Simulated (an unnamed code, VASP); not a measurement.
# Cross-check of TiZn2 (Zn-Ti-Zn stack, (111) layers) between VASP and the unnamed code

Aim: how closely do two programs agree when they are given the same cell, functional and k mesh? Of the first pair: The structure shown is the end of the unnamed-code relaxation below.

Program: the unnamed code. Level of theory: plane waves, with VASP 6.6.1 beside it; PBEsol. Results are calculated unless marked as measured.

## (1) Starting point

The cell holds 3 atoms: 2 Zn and 1 Ti. Its edges and angles: a = 2.604 Å, b = 2.604 Å, c = 33.345 Å, α = 90.0°, β = 90.0°, γ = 120.0°. It derives from TiZn2. Vacuum lies along c.

## (2) the unnamed code: relaxation, PBEsol

The unnamed code runs on its PAW soft_1 files.

This run makes the geometry at which the two programs are then compared.

Contents of input.yaml:

```yaml
crystal:
  lattice:
    - [2.6061235701, 2.5741e-06, 0.0]
    - [-1.3030640143, 2.25696793, 0.0]
    - [0.0, 0.0, 33.3453454395]
  atoms:
    - { symbol: Zn, position: [0.0, 0.0, 0.1626979779] }
    - { symbol: Ti, position: [0.3333333333, 0.6666666667, 0.2365048224] }
    - { symbol: Zn, position: [0.6666666667, 0.3333333333, 0.3103116668] }
  periodic: [true, true, false]
kpoints:
  mp_grid: { grid: [12, 12, 1] }
hamiltonian:
  xc: pbesol
  pseudopotentials: { kind: paw, paw: { folder: soft_1 }, xc_functional: pbe }
scf:
  occupations: { method: methfessel_paxton, width: 0.2 }
output:
  forces: true
  stress: true
  eigenvalues: true
relax:
  adjacent_minimum: "off"
  f_tol: 0.001
  max_steps: 60
  cell: { stress_2d_tol: 0.002 }
```

Started as:

```console
> dft run input.yaml --threads 4 --pin off --max-ram 20480MiB --backend cpu --events-out ev --progress --plain --runs-dir out
```

Some long numbers in the logs are rounded to 6 decimals here.

Log:

```text
Engine: dft, aarch64-unknown-linux-gnu
Pseudopotentials: kind: paw
Pseudopotential: Zn, paw, valence charge 12, recommended cutoff 420 eV (normal), soft_1/Zn.paw
Pseudopotential: Ti, paw, valence charge 12, recommended cutoff 420 eV (normal), soft_1/Ti.paw
Functional definition: PBEsol
  exchange = pbesol_x
  correlation = pbesol_c
Crystal: 3 atoms, lattice volume = 196.135 Å³
Basis set: ecut = 420 eV, 3933 PW (Γ), exchange–correlation on 36×36×450 points (8 copies of the dense FFT grid, shifted against one another)
Bands: 22, of which v1, the nominal top of the filled ones, is band 18 counted from 1 (17 counted from 0)
Symmetry: 12 space group operations
Space group: P-3m1 (ITA 164), of the structure as read, at distance tolerance 5.8e-5 Å
k-points: 19 of 144
Non-local potential: Zn, projectors of the file, l = 0: 2, l = 1: 2, l = 2: 3, l = 3: 1
Non-local potential: Ti, projectors of the file, l = 0: 3, l = 1: 2, l = 2: 3, l = 3: 1
PAW form: soft (Blöchl's): semilocal exchange-correlation on the pseudo side does not see the compensation charge
PAW frozen core: Zn, regenerated for the run's functional, and the local potential with it (the file was generated under x = pbe(κ = 0.804, μ = 0.219515), c = pbe(β = 0.066725))
PAW frozen core: Ti, regenerated for the run's functional, and the local potential with it (the file was generated under x = pbe(κ = 0.804, μ = 0.219515), c = pbe(β = 0.066725))
PAW one-centre angular grid: Zn, 590 points (default); XC on 64 Gauss nodes
PAW one-centre angular grid: Ti, 590 points (default); XC on 64 Gauss nodes
Initial density: superposition of atomic densities (neutral atoms: chi_scale 0, normalization atom)
Initial wavefunctions: pseudopotential atomic-orbital guess
Functional: x = pbesol(κ = 0.804, μ = 0.123457), c = pbesol(β = 0.046)
SCF iter   1: F=—  HF=-9038.948914 eV  |F-HF|=—  |Δ(HF+E_count)|=         —  Δρ=7.14e-2  dr2=5.68e1  ethr=3.10e-3  ⟨swp⟩=15.6  Hψ=4024  notcnv=0
preconditioner: auto → LDOS  [metal: Δε(μ)=0.007 eV  Ē_g=5.436 eV  σ=0.200 eV  W_gap=0.03  n_scr=20 (ndim 8)  ℏωp=14.0 eV  f_vac=0.728  D(μ)=3.51/eV (n_scr^D=18)  β→1.0]
SCF iter   2: F=—  HF=-9036.180191 eV  |F-HF|=—  |Δ(HF+E_count)|=    2.77e0  S|Δr|=    0.00e0  Δρ=5.62e-2  dr2=7.26e0  ethr=3.10e-3  ⟨swp⟩=4.1  Hψ=1400  notcnv=0
SCF iter   3: F=—  HF=-9035.335317 eV  |F-HF|=—  |Δ(HF+E_count)|=   8.45e-1  S|Δr|=    0.00e0  Δρ=3.31e-2  dr2=3.83e0  ethr=3.10e-3  ⟨swp⟩=3.1  Hψ=1202  notcnv=0
SCF iter   4: F=—  HF=-9034.854248 eV  |F-HF|=—  |Δ(HF+E_count)|=   4.81e-1  S|Δr|=    0.00e0  Δρ=1.05e-2  dr2=2.34e-1  ethr=3.10e-3  ⟨swp⟩=3.2  Hψ=1123  notcnv=0
SCF iter   5: F=—  HF=-9034.821923 eV  |F-HF|=—  |Δ(HF+E_count)|=   3.23e-2  S|Δr|=    0.00e0  Δρ=2.49e-3  dr2=2.32e-2  ethr=6.50e-4  ⟨swp⟩=2.5  Hψ=1017  notcnv=0
SCF iter   6: F=—  HF=-9034.822875 eV  |F-HF|=—  |Δ(HF+E_count)|=   9.52e-4  S|Δr|=    0.00e0  Δρ=4.17e-4  dr2=4.67e-4  ethr=6.45e-5  ⟨swp⟩=2.8  Hψ=681  notcnv=0
SCF iter   7: F=—  HF=-9034.823220 eV  |F-HF|=—  |Δ(HF+E_count)|=   3.45e-4  S|Δr|=    0.00e0  Δρ=1.18e-4  dr2=4.40e-5  ethr=1.30e-6  ⟨swp⟩=3.2  Hψ=1041  notcnv=0
SCF iter   8: F=—  HF=-9034.823234 eV  |F-HF|=—  |Δ(HF+E_count)|=   1.44e-5  S|Δr|=    0.00e0  Δρ=6.66e-5  dr2=9.66e-6  ethr=1.22e-7  ⟨swp⟩=3.1  Hψ=963  notcnv=0
SCF iter   9: F=—  HF=-9034.823233 eV  |F-HF|=—  |Δ(HF+E_count)|=   1.91e-6  S|Δr|=    0.00e0  Δρ=1.42e-5  dr2=4.13e-7  ethr=2.68e-8  ⟨swp⟩=3.2  Hψ=933  notcnv=0
SCF iter  10: F=—  HF=-9034.823233 eV  |F-HF|=—  |Δ(HF+E_count)|=   5.92e-7  S|Δr|=    0.00e0  Δρ=9.70e-6  dr2=1.25e-7  ethr=2.78e-10  ⟨swp⟩=16.9  Hψ=3516  notcnv=0
iter 11 did not close the SCF: its close was put off until two iterations running show no level that it waits for move by more than its bar (scf_convergence_deferred on its scf_iter line)
SCF iter  11: F=-9034.823233 eV  HF=-9034.823233 eV  |F-HF|=5.33e-9  |Δ(HF+E_count)|=   1.69e-8  S|Δr|=    0.00e0  Δρ=3.02e-6  dr2=1.43e-8  ethr=2.78e-10  ⟨swp⟩=5.3  Hψ=1716  notcnv=0
SCF iter  12: F=-9034.823233 eV  HF=-9034.823233 eV  |F-HF|=1.66e-9  |Δ(HF+E_count)|=   6.27e-9  S|Δr|=    0.00e0  Δρ=4.44e-7  dr2=3.15e-10  ethr=3.98e-11  ⟨swp⟩=3.3  Hψ=1662  notcnv=0
SCF 1 converged in 12 iterations: F = -9034.823233 eV  dr2 = 3.15e-10
  greatest PAW one-centre occupation: 0.998 electrons in one spin orbital (limit 2), on the Ti atom at site 1 (counted from 0), in its partial waves of l = 0
relax step   1: F+E_penalty+E_count = -9034.82323315 eV  Δ(F+E_penalty+E_count) = +0.000e0 eV  max|allowed force component| = 1.654e-3 eV/Å  Δτ_max = 0.0000 Å  P = -0.180 N/m  Ω = 196.135 Å³  fix = [c, alpha, beta]  reactions: c +0.000 N/m  (12 SCF iters, dr2 threshold 1.00e-7 eV, accepted)
[...]
relax step   3: F+E_penalty+E_count = -9034.82334149 eV  Δ(F+E_penalty+E_count) = -3.660e-5 eV  max|allowed force component| = 1.266e-3 eV/Å  Δτ_max = 0.0001 Å  P = +0.010 N/m  Ω = 195.769 Å³  energy of the carried Pulay correction = +4.616e-5 eV  fix = [c, alpha, beta]  reactions: c +0.000 N/m  (6 SCF iters, dr2 threshold 9.24e-9 eV, accepted)
[...]
relax step   4: F+E_penalty+E_count = -9034.82334093 eV  Δ(F+E_penalty+E_count) = +5.633e-7 eV  max|allowed force component| = 2.743e-4 eV/Å  Δτ_max = 0.0005 Å  P = +0.000 N/m  Ω = 195.778 Å³  energy of the carried Pulay correction = +4.503e-5 eV  fix = [c, alpha, beta]  reactions: c +0.000 N/m  (7 SCF iters, dr2 threshold 1.03e-10 eV, accepted)
[...]
relax step   5: F+E_penalty+E_count = -9034.82329272 eV  Δ(F+E_penalty+E_count) = +4.821e-5 eV  max|allowed force component| = 2.745e-4 eV/Å  Δτ_max = 0.0000 Å  P = +0.001 N/m  Ω = 195.778 Å³  fix = [c, alpha, beta]  reactions: c +0.000 N/m  stress off target by 8.08e-4 N/m on what of the cell is left free  SCF on the basis re-selected at this cell (its energy is not comparable with the rows above)  (8 SCF iters)
basis re-selected at this cell: Δ(F+E_penalty+E_count) = +4.821e-5 eV, ΔP = +0.001 N/m vs the last step (what re-selecting the basis moved, of the pressure what is left beyond the Pulay correction that the steps carried, after the strain that the cell walked since its last selection, with what the two solves' SCF thresholds leave and, on support functions, any second-order correction that the steps lacked; it is no m [...]
SCF converged after 8 iterations
Stability not checked: this state was not tested for a lower state beside it, because cold or Methfessel-Paxton smearing, or corrected tetrahedra, fill the levels in a way that the test cannot read (fill_not_monotonic; see scf.lower_state_search)
Free energy (F): -9034.823293 eV
Harris-Foulkes:  -9034.823293 eV  (|F-HF|=3.64e-12)
Internal energy: -9034.825187 eV  (E = F + TS)
E sigma→0 (E₀):  -9034.823766 eV
Entropy (-TS):   0.001894 eV (0.631 meV/atom)
Fermi energy:    -5.031036 eV
--- Per-component energies (eV) ---
  E_band       = -649.658928
  E_kinetic    = 581.403061
  E_local      = -123639.853653  (includes V_loc(G=0)·N_el)
  E_nonlocal   = 1698.140543
  E_hartree    = 60983.712442
  E_xc         = -271.918592
  E_vxc        = -249.219486  (∫ρ·V_xc dr)
  E_paw        = -4733.888606  (= ΣΔE_a)
  E_vpaw       = -1007.553724  (= ΣTr[D̂ρ^β])
  E_aug_tail   = -0.000588  (compensation charges beyond the density's cutoff)
  E_ewald      = 56345.846110
  E_core_change = 1.734096  (= ΣΔE_core)
  E_smearing   = 0.001894  (= −TS)
  E_closure    = -0.000000  (closes the sum)
  Σ components = -9034.823293   (vs F -9034.823293, Δ=0.00e0)
--- Forces (eV/Å), atoms counted from 1 ---
  atom   1  Zn     0.00000000     0.00000000     0.00027447
  atom   2  Ti     0.00000000     0.00000000     0.00000000
  atom   3  Zn    -0.00000000    -0.00000000    -0.00027447
  max |Σ_I F_I| component: 0.00e0 eV/Å
--- 2D stress c σ (N/m, compression-positive) ---
        0.000808      -0.000000      -0.000000
       -0.000000       0.000808       0.000000
       -0.000000       0.000000       0.000000
  P = ½ c Tr σ = 0.0008 N/m
--- Band table (eV; the first three rows and the last of 19) ---
  k-point 0: bands = [... 14 lower, -11.6672, -11.6672, -8.6723, -6.2448, -6.0836, -3.7212, -3.7212, -1.3683]
  k-point 1: bands = [... 14 lower, -11.6797, -11.6768, -8.4117, -6.0857, -5.8730, -3.9294, -3.5163, -1.6094]
  k-point 2: bands = [... 14 lower, -11.7027, -11.5255, -7.6949, -5.7148, -5.3374, -4.3520, -2.9303, -1.9416]
  k-point 18: bands = [... 14 lower, -5.5605, -5.5605, -5.1598, -5.1598, -4.1206, -2.5276, -1.7829, -1.7829]
--- Relaxed structure (4 steps of the walk, 4 accepted, 1 SCFs on fresh bases) ---
  F+E_penalty+E_count = -9034.82329272 eV   max|allowed force component| = 2.745e-4 eV/Å   (the final SCF, on the basis selected at the relaxed cell)
  cell:  # Å, volume = 195.7777 Å³
    - [2.603747, 2.571760363786753e-6, 0]
    - [-1.301876, 2.254909, 0]
    - [0, 0, 33.3453454395]
  atoms:
    - { symbol: Zn, position: [0, 0, 0.162648] }
    - { symbol: Ti, position: [0.333333, 0.666667, 0.236505] }
    - { symbol: Zn, position: [0.666667, 0.333333, 0.310362] }
```

The job ended after 11 s (4 threads of Arm Neoverse V1, shared host; peak memory 0.55 GiB).

Reading the cycles: dr2 is the Hartree energy of the density residual (eV), the measure of convergence; HF is the Harris–Foulkes estimate of the energy, which meets the free energy F at convergence.

## (3) VASP: single point, PBEsol, relaxed cell, pair 1

The same cell, functional, mesh and smearing now go to VASP, with its own data sets.

Lines of VASP's logs that name or quote its potential files are left out.

Contents of INCAR:

```
SYSTEM = TiZn2
PREC = Accurate
ENCUT = 400
EDIFF = 1E-06
NELM = 120
ISMEAR = 1
SIGMA = 0.2
LREAL = .FALSE.
ALGO = Normal
GGA = PS
NBANDS = 24
LASPH = .TRUE.
LORBIT = 11
LWAVE = .FALSE.
LCHARG = .FALSE.
ISIF = 2
LDIPOL = .TRUE.
IDIPOL = 3
DIPOL = 0.5 0.5 0.237
LVHAR = .TRUE.
GGA_COMPAT = .FALSE.
NELMDL = -8
KPAR = 2
```

Contents of POSCAR:

```
TiZn2
1.0
    2.6037466464      0.0000025718      0.0000000000
   -1.3018755504      2.2549094549      0.0000000000
    0.0000000000      0.0000000000     33.3453454395
Zn Ti
2 1
Direct
    0.0000000000      0.0000000000      0.1626476788
    0.6666666667      0.3333333333      0.3103619660
    0.3333333333      0.6666666667      0.2365048224
```

Contents of KPOINTS:

```
Automatic mesh
0
Gamma
12 12 1
0 0 0
```

Potentials, in the order of the species: Zn and Ti_sv (PBE family, release 64).

Started as:

```console
> mpirun -np 2 vasp_std
```

Log:

```text
[banner, memory and clock lines left out]
running    2 mpi-ranks, on    1 nodes
 distrk:  each k-point on    1 cores,    2 groups
 distr:  one band on    1 cores,    1 groups

 POSCAR found type information on POSCAR ZnTi
 POSCAR found :  2 types and       3 ions
|                                                                             |
|               ----> ADVICE to this user running VASP <----                  |
|                                                                             |
|     You enforced a specific xc type in the INCAR file but a different       |
|     [... a line on the potential file left out ...]
|     I HOPE YOU KNOW WHAT YOU ARE DOING!                                     |
|                                                                             |

 LDA part: xc-table for (Slater+PW92), standard interpolation
 POSCAR, INCAR and KPOINTS ok, starting setup
 FFT: planning ... GRIDC
 FFT: planning ... GRID_SOFT
 FFT: planning ... GRID
 WAVECAR not read
 entering main loop
       N       E                     dE             d eps       ncg     rms          rms(c)
DAV:   1     0.229579820629E+03    0.22958E+03   -0.16063E+04  1080   0.120E+03
DAV:   2     0.103465738778E+02   -0.21923E+03   -0.21715E+03  1064   0.331E+02
DAV:   3    -0.107929021544E+02   -0.21139E+02   -0.20851E+02  1480   0.106E+02
DAV:   4    -0.121237020286E+02   -0.13308E+01   -0.13270E+01  1160   0.190E+01
DAV:   5    -0.122175520733E+02   -0.93850E-01   -0.93848E-01  1256   0.349E+00
DAV:   6    -0.122187864769E+02   -0.12344E-02   -0.12344E-02  1232   0.462E-01
DAV:   7    -0.122188193306E+02   -0.32854E-04   -0.32854E-04  1280   0.664E-02
DAV:   8    -0.122188199363E+02   -0.60576E-06   -0.60550E-06  1016   0.876E-03    0.111E+01
DAV:   9    -0.111557046190E+02    0.10631E+01   -0.15761E+01  1152   0.450E+01    0.698E+00
DAV:  10    -0.109942212868E+02    0.16148E+00   -0.10530E+01  1144   0.237E+01    0.389E+00
DAV:  11    -0.106361203019E+02    0.35810E+00   -0.40897E+00  1288   0.115E+01    0.133E+00
DAV:  12    -0.106142515982E+02    0.21869E-01   -0.27080E-01  1128   0.300E+00    0.455E-01
DAV:  13    -0.106141515837E+02    0.10001E-03   -0.14481E-02  1136   0.802E-01    0.195E-01
DAV:  14    -0.106137155681E+02    0.43602E-03   -0.29793E-03  1208   0.295E-01    0.860E-02
DAV:  15    -0.106137203528E+02   -0.47847E-05   -0.56967E-04  1328   0.146E-01    0.186E-02
DAV:  16    -0.106137353438E+02   -0.14991E-04   -0.75741E-05  1176   0.610E-02    0.118E-02
DAV:  17    -0.106138102673E+02   -0.74923E-04   -0.30177E-05  1048   0.268E-02    0.731E-03
DAV:  18    -0.106138726650E+02   -0.62398E-04   -0.90567E-06   960   0.162E-02    0.462E-03
DAV:  19    -0.106139617106E+02   -0.89046E-04   -0.61936E-06   688   0.102E-02    0.275E-03
DAV:  20    -0.106139680083E+02   -0.62976E-05   -0.13760E-07   800   0.290E-03    0.121E-03
DAV:  21    -0.106139985602E+02   -0.30552E-04   -0.26981E-06   688   0.336E-03    0.127E-03
DAV:  22    -0.106140012571E+02   -0.26969E-05   -0.72859E-08   760   0.170E-03    0.533E-04
DAV:  23    -0.106140034524E+02   -0.21953E-05   -0.20422E-07   672   0.122E-03    0.243E-04
DAV:  24    -0.106140042330E+02   -0.78060E-06   -0.31880E-08   688   0.699E-04
   1 F= -.10614004E+02 E0= -.10614653E+02  d E =0.194605E-02
```

Hardware: 2 MPI ranks of Intel Xeon 6975P-C (Granite Rapids), shared host.

OUTCAR, selected parts (step 3):

```text
ion  position               nearest neighbor table
   1  0.000  0.000  0.163-   3 2.89   3 2.89   3 2.89
   2  0.667  0.333  0.310-   3 2.89   3 2.89   3 2.89
   3  0.333  0.667  0.237-   1 2.89   2 2.89   2 2.89   1 2.89   1 2.89   2 2.89

  LATTYP: Found a hexagonal cell.
 ALAT       =     2.6037466464
 C/A-ratio  =    12.8066782095

 Subroutine GETGRP returns: Found 12 space group operations
 (whereof  6 operations were pure point group operations)

The static configuration has the point symmetry C_3v.
 The point group associated with its full space group is D_3d.

 Found     19 irreducible k-points:

   k-points           NKPTS =     19   k-points in BZ     NKDIM =     19   number of bands    NBANDS=     24

   dimension x,y,z NGX =    18 NGY =   18 NGZ =  224
   dimension x,y,z NGXF=    36 NGYF=   36 NGZF=  448

   ENCUT  =  400.0 eV  29.40 Ry    5.42 a.u.   4.25  4.25 54.38*2*pi/ulx,y,z

   NELECT =      36.0000    total number of electrons

 k-points in reciprocal lattice and weights: Automatic mesh
   0.00000000  0.00000000  0.00000000       0.007
   0.08333333  0.00000000  0.00000000       0.042
   0.16666667  0.00000000  0.00000000       0.042
   0.25000000 -0.00000000  0.00000000       0.042
   0.33333333  0.00000000  0.00000000       0.042
   0.41666667  0.00000000  0.00000000       0.042
   0.50000000 -0.00000000  0.00000000       0.021
   0.08333333  0.08333333  0.00000000       0.042
   0.16666667  0.08333333  0.00000000       0.083
[...]
0.33333333  0.25000000  0.00000000       0.083
   0.33333333  0.33333333  0.00000000       0.014

 dipolmoment           0.000000      0.000000     -0.000003 electrons x Angstroem

 average (electrostatic) potential at core
       1 -41.9417       2 -41.9417       3 -82.6310

 E-fermi :  -2.7174

 k-point     1 :       0.0000    0.0000    0.0000
  band No.  band energies     occupation
    ...
     15      -9.3739      2.00000
     16      -9.3739      2.00000
     17      -6.3661      2.00000
     18      -3.9260      2.00000
     19      -3.7668      2.00000
     20      -1.4093     -0.00000
     21      -1.4093     -0.00000
     22       0.9317     -0.00000
     23       0.9317     -0.00000
     24       1.4655      0.00000

 k-point     2 :       0.0833    0.0000    0.0000
  band No.  band energies     occupation
    ...
     15      -9.3864      2.00000
     16      -9.3835      2.00000
     17      -6.1049      2.00000
     18      -3.7679      2.00000
     19      -3.5571      2.00000
     20      -1.6176     -0.00000
     21      -1.2055     -0.00000
     22       0.6923     -0.00000
     23       0.8703     -0.00000
     24       1.6350      0.00000

 k-point     3 :       0.1667    0.0000    0.0000
  band No.  band energies     occupation
    ...
     15      -9.4094      2.00000
     16      -9.2182      2.00000
     17      -5.3871      2.00000
     18      -3.3991      2.00002
     19      -3.0236      2.05250
     20      -2.0406     -0.00002
     21      -0.6230     -0.00000
     22       0.3630     -0.00000
     23       0.7057     -0.00000
     24       2.1345      0.00000

  Total       -0.1274930     -0.1274930     -0.1792996     -0.0000000      0.0000000     -0.0000000
  in kB       -1.0433584     -1.0433584     -1.4673257     -0.0000000      0.0000000     -0.0000000
  external PRESSURE =      -1.1846809 kB  Pullay stress =       0.0000000 kB

  energy-cutoff  :      400.00
  volume of cell :      195.78
      direct lattice vectors                 reciprocal lattice vectors
     2.603746646  0.000002572  0.000000000     0.384061725  0.221738646  0.000000000
    -1.301875550  2.254909455  0.000000000    -0.000000438  0.443476534  0.000000000
     0.000000000  0.000000000 33.345345440     0.000000000  0.000000000  0.029989193

 POSITION                                       TOTAL-FORCE (eV/Angst)
 -----------------------------------------------------------------------------------
      0.00000      0.00000      5.42354         0.000000     -0.000000     -0.009617
      1.30187      0.75164     10.34913        -0.000000      0.000000      0.009617
     -0.00000      1.50327      7.88634         0.000000      0.000000     -0.000000
 -----------------------------------------------------------------------------------
    total drift:                                0.000000      0.000000     -0.000516

  FREE ENERGIE OF THE ION-ELECTRON SYSTEM (eV)
  ---------------------------------------------------
  free  energy   TOTEN  =       -10.6140042330 eV

  energy  without entropy=      -10.6159502835  energy(sigma->0) =      -10.61465292

 vacuum level on the upper side and lower side of the slab         2.311         2.311

 total charge
# of ion       s       p       d       tot
------------------------------------------
    1        0.609   0.484   9.709  10.801
    2        0.609   0.484   9.709  10.801
    3        2.254   6.100   2.141  10.494
--------------------------------------------------
tot          3.472   7.067  21.558  32.097

[... 3 further parts left out ...]
```

The run ends at a pressure of -0.12 GPa, with forces up to 0.0096 eV/Å.

## (4) Comparison

Known differences besides the potentials themselves: the unnamed code cuts the interaction across the vacuum, VASP repeats the sheet with a dipole correction (LDIPOL); the cutoff is 420 eV in the unnamed code and 400 eV in VASP; the unnamed code makes its cores anew for this functional, VASP keeps those of its PBE data sets. Total energies have different zeros and are not compared.

The largest component of a force difference here is 10 meV/Å. Where the cell holds vacuum, a pressure given here is an average over it and none of the material.

[end of part 1 of 2]

[Lines on the potential files, build, host, timing and source positions are cut from VASP's logs without a mark.]

[Logs are printed without paths, hosts, clocks, repeated set-up lines and the standing remarks that a program may print on its own settings, such as how far it seeks lower states.]

[Hosts, paths, dates, database ids (printed as entryN), source tags and the programs' standing remarks are cut or masked in the printed files.]
